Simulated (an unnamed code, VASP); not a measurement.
## SiTe2: VASP beside the unnamed code

One calculation is typed for both programs; each brings its own data sets. How far apart do they land? The cell is taken from a series of runs on this material, whose earlier steps may have relaxed, scaled, displaced or heated it; both programs get it as it stands.

Program: the unnamed code. Level of theory: plane waves, with VASP 6.6.1 beside it; PBEsol. Results are calculated unless marked as measured.

## Step 1: The starting structure

The cell holds 3 atoms: 1 Si and 2 Te. Cell: a = 3.927 Å, b = 3.787 Å, c = 30.424 Å, α = 90.0°, β = 90.0°, γ = 121.2°. Vacuum lies along c.

## Step 2: unnamed code: zone-centre phonons, PBEsol

The unnamed code runs on its PAW soft_1 files.

Second derivatives magnify differences that forces hide, and they need a tight electronic threshold.

input.yaml

```yaml
crystal:
  lattice:
    - [3.9265861849, 0.0, 0.0]
    - [-1.9632930925, 3.2385937012, 0.0]
    - [0.0, 0.0, 30.424]
  atoms:
    - { symbol: Si, position: [0.0, 0.0, 0.328687878] }
    - { symbol: Te, position: [0.3396953376, 0.6793906752, 0.3810064107] }
    - { symbol: Te, position: [0.6603046624, 0.3206093248, 0.2763693453] }
  periodic: [true, true, false]
kpoints:
  mp_grid: { grid: [15, 15, 1] }
hamiltonian:
  xc: pbesol
  pseudopotentials: { kind: paw, paw: { folder: soft_1 }, xc_functional: pbe }
scf:
  occupations: { method: methfessel_paxton, width: 0.2 }
output:
  eigenvalues: true
phonons:
  method: dfpt
```

Started as:

```bash
$ dft run input.yaml --threads 8 --pin off --max-ram 16384MiB --backend cpu --events-out ev --progress --plain --runs-dir out
```

Numbers of over 12 decimals in the logs are rounded to 6 here.

Log:

```text
Warning: crystal.symmetry: narrowed to the stabiliser of the run's FFT grids — unitary ops 4 → 2. A phonons.method: dfpt run fills in the rows of the dynamical matrix that it does not solve by its symmetry operations, which is exact only for operations that map its FFT grids onto themselves: filled in by any other, the frequencies could depend on the order in which like atoms are typed, or, by more than the grids' own error, on where the crystal sits among the grids' points. Excluded: 2 operations. The run can therefore solve more perturbations, solve them on more k-points, or both, and cost more. [rest of the remark cut]
Engine: dft, aarch64-unknown-linux-gnu
Pseudopotentials: kind: paw
Pseudopotential: Si, paw, valence charge 4, recommended cutoff 420 eV (normal), soft_1/Si.paw
Pseudopotential: Te, paw, valence charge 16, recommended cutoff 420 eV (normal), soft_1/Te.paw
Functional definition: PBEsol
  exchange = pbesol_x
  correlation = pbesol_c
Crystal: 3 atoms, lattice volume = 386.890 Å³
Basis set: ecut = 420 eV, 7613 PW (Γ), exchange–correlation on 54×54×432 points (8 copies of the dense FFT grid, shifted against one another)
Bands: 22, of which v1, the nominal top of the filled ones, is band 18 counted from 1 (17 counted from 0)
Symmetry: 4 space group operations
k-points: 64 of 225 (irreducible under 2 space group operations, time reversal used)
Non-local potential: Si, projectors of the file, l = 0: 2, l = 1: 2, l = 2: 1
Non-local potential: Te, projectors of the file, l = 0: 2, l = 1: 2, l = 2: 2, l = 3: 1
PAW form: soft (Blöchl's): semilocal exchange-correlation on the pseudo side does not see the compensation charge
PAW frozen core: Si, regenerated for the run's functional, and the local potential with it (the file was generated under x = pbe(κ = 0.804, μ = 0.219515), c = pbe(β = 0.066725))
PAW frozen core: Te, regenerated for the run's functional, and the local potential with it (the file was generated under x = pbe(κ = 0.804, μ = 0.219515), c = pbe(β = 0.066725))
PAW one-centre angular grid: Si, 110 points (default); XC on 64 Gauss nodes
PAW one-centre angular grid: Te, 590 points (default); XC on 64 Gauss nodes
Initial density: superposition of atomic densities (neutral atoms: chi_scale 0, normalization atom)
Initial wavefunctions: pseudopotential atomic-orbital guess
Functional: x = pbesol(κ = 0.804, μ = 0.123457), c = pbesol(β = 0.046)
iter 1 solved again at ethr=1.27e-3 eV; its pass at ethr=3.10e-3 eV (dr2=4.58e-1 eV) is discarded
SCF iter   1: F=—  HF=-14424.618344 eV  |F-HF|=—  |Δ(HF+E_count)|=         —  Δρ=9.48e-3  dr2=4.70e-1  ethr=1.27e-3  ⟨swp⟩=1.6  Hψ=13822  notcnv=0
preconditioner: auto → LDOS  [metal: Δε(μ)=0.012 eV  Ē_g=8.410 eV  σ=0.200 eV  W_gap=0.05  n_scr=16 (ndim 8)  ℏωp=7.6 eV  f_vac=0.748  D(μ)=1.51/eV (n_scr^D=8)  β→1.0]
SCF iter   2: F=—  HF=-14424.540985 eV  |F-HF|=—  |Δ(HF+E_count)|=   7.74e-2  S|Δr|=    0.00e0  Δρ=2.94e-3  dr2=1.08e-1  ethr=1.27e-3  ⟨swp⟩=4.0  Hψ=3186  notcnv=0
SCF iter   3: F=—  HF=-14424.525846 eV  |F-HF|=—  |Δ(HF+E_count)|=   1.51e-2  S|Δr|=    0.00e0  Δρ=1.53e-3  dr2=2.21e-2  ethr=2.99e-4  ⟨swp⟩=3.6  Hψ=3870  notcnv=0
SCF iter   4: F=—  HF=-14424.521033 eV  |F-HF|=—  |Δ(HF+E_count)|=   4.81e-3  S|Δr|=    0.00e0  Δρ=3.05e-4  dr2=1.10e-3  ethr=6.13e-5  ⟨swp⟩=3.4  Hψ=3139  notcnv=0
SCF iter   5: F=—  HF=-14424.520828 eV  |F-HF|=—  |Δ(HF+E_count)|=   2.06e-4  S|Δr|=    0.00e0  Δρ=8.16e-5  dr2=5.47e-5  ethr=3.06e-6  ⟨swp⟩=3.8  Hψ=3173  notcnv=0
SCF iter   6: F=—  HF=-14424.520812 eV  |F-HF|=—  |Δ(HF+E_count)|=   1.51e-5  S|Δr|=    0.00e0  Δρ=1.48e-5  dr2=1.27e-6  ethr=1.52e-7  ⟨swp⟩=3.9  Hψ=3508  notcnv=0
SCF iter   7: F=—  HF=-14424.520860 eV  |F-HF|=—  |Δ(HF+E_count)|=   4.73e-5  S|Δr|=    0.00e0  Δρ=3.33e-6  dr2=4.73e-8  ethr=3.53e-9  ⟨swp⟩=3.0  Hψ=2882  notcnv=0
SCF iter   8: F=—  HF=-14424.520860 eV  |F-HF|=—  |Δ(HF+E_count)|=   6.60e-8  S|Δr|=    0.00e0  Δρ=1.06e-6  dr2=4.54e-9  ethr=1.31e-10  ⟨swp⟩=3.4  Hψ=3233  notcnv=0
SCF iter   9: F=—  HF=-14424.520860 eV  |F-HF|=—  |Δ(HF+E_count)|=   1.22e-8  S|Δr|=    0.00e0  Δρ=2.30e-7  dr2=1.76e-10  ethr=1.26e-11  ⟨swp⟩=3.1  Hψ=3039  notcnv=0
SCF iter  10: F=—  HF=-14424.520860 eV  |F-HF|=—  |Δ(HF+E_count)|=   2.58e-9  S|Δr|=    0.00e0  Δρ=4.96e-8  dr2=1.17e-11  ethr=1.00e-12  ⟨swp⟩=3.1  Hψ=3214  notcnv=0
SCF iter  11: F=-14424.520860 eV  HF=-14424.520860 eV  |F-HF|=9.09e-12  |Δ(HF+E_count)|=  4.62e-10  S|Δr|=    0.00e0  Δρ=7.62e-9  dr2=2.04e-13  ethr=1.00e-12  ⟨swp⟩=13.9  Hψ=10185  notcnv=0
SCF 1 converged in 11 iterations: F = -14424.520860 eV  dr2 = 2.04e-13
  greatest PAW one-centre occupation: 0.998 electrons in one spin orbital (limit 2), on the Te atom at site 2 (counted from 0), in its partial waves of l = 2
DFPT response loops at Γ: preconditioner auto → none (partly filled bands, converged f_vac=0.753); β = 0.50; Broyden in place of MSR1
SCF converged after 11 iterations
Stability not checked: this state was not tested for a lower state beside it, because cold or Methfessel-Paxton smearing, or corrected tetrahedra, fill the levels in a way that the test cannot read (fill_not_monotonic; see scf.lower_state_search)
Free energy (F): -14424.520860 eV
Harris-Foulkes:  -14424.520860 eV  (|F-HF|=9.09e-12)
Internal energy: -14424.519947 eV  (E = F + TS)
E sigma→0 (E₀):  -14424.520632 eV
Entropy (-TS):   -0.000913 eV (-0.304 meV/atom)
Fermi energy:    -5.060213 eV
--- Per-component energies (eV) ---
  E_band       = -992.847086
  E_kinetic    = 385.600983
  E_local      = -56616.394892  (includes V_loc(G=0)·N_el)
  E_nonlocal   = 157.650747
  E_hartree    = 28062.410950
  E_xc         = -298.600896
  E_vxc        = -251.125809  (∫ρ·V_xc dr)
  E_paw        = -9684.197425  (= ΣΔE_a)
  E_vpaw       = -793.400255  (= ΣTr[D̂ρ^β])
  E_aug_tail   = 0.000214  (compensation charges beyond the density's cutoff)
  E_ewald      = 23568.229188
  E_core_change = 0.781183  (= ΣΔE_core)
  E_smearing   = -0.000913  (= −TS)
  E_closure    = 0.000000  (closes the sum)
  Σ components = -14424.520860   (vs F -14424.520860, Δ=0.00e0)
--- Band table (eV; the first three rows and the last of 64) ---
  k-point 0: bands = [... 14 lower, -5.9524, -5.4488, -5.2589, -5.0171, -3.8395, -2.2880, -1.8516, -1.6273]
  k-point 1: bands = [... 14 lower, -6.2105, -6.0660, -5.3943, -5.1339, -3.4127, -2.2248, -1.7873, -1.4611]
  k-point 2: bands = [... 14 lower, -6.6714, -6.5551, -6.1372, -5.0638, -3.2373, -2.2273, -1.5664, -0.8283]
  k-point 63: bands = [... 14 lower, -8.7929, -8.0379, -6.8304, -5.6803, -3.7192, -1.7636, -0.4214, 0.1794]
--- Phonons (Γ-DFPT): 9 representative perturbations + reference, on 64 of 225 k-points (Σ response iterations 33) ---
  ASR residual: 2.882e-5 → 0.000e0 eV/Å²; symmetrization residual: 1.084e-5 eV/Å²
  The last average, over the group as it would stand without the narrowing to the FFT grids, took up to 1.164e-6 eV/Å² of the zone centre's force constants
  ASR residual per site (eV/Å²): 2.88e-5 9.97e-6 8.56e-6
  Γ frequencies (cm⁻¹): 0.00 0.00 0.00 69.00 81.64 143.95 197.20 203.44 306.10
  non-analytic LO–TO correction: not included (Born effective charges unavailable; polar crystals: no LO–TO splitting at Γ)
```

Run time: 68 s. Hardware: 8 threads of Arm Neoverse V2, shared host; peak memory 2.2 GiB.

In the SCF lines HF is the Harris–Foulkes energy and dr2 the Hartree energy of the density residual, in eV; the loop may stop once dr2 is under the threshold and the program's other checks hold. Hψ counts applications of the Hamiltonian.

[end of part 1 of 2]

[Lines on the potential files, build, host, timing and source positions are cut from VASP's logs without a mark.]

[Logs are printed without paths, hosts, clocks, repeated set-up lines and the standing remarks that a program may print on its own settings, such as how far it seeks lower states.]

[Hosts, paths, dates, database ids (printed as entryN), source tags and the programs' standing remarks are cut or masked in the printed files.]

[VASP runs that did not converge can be left out without a line of their own.]
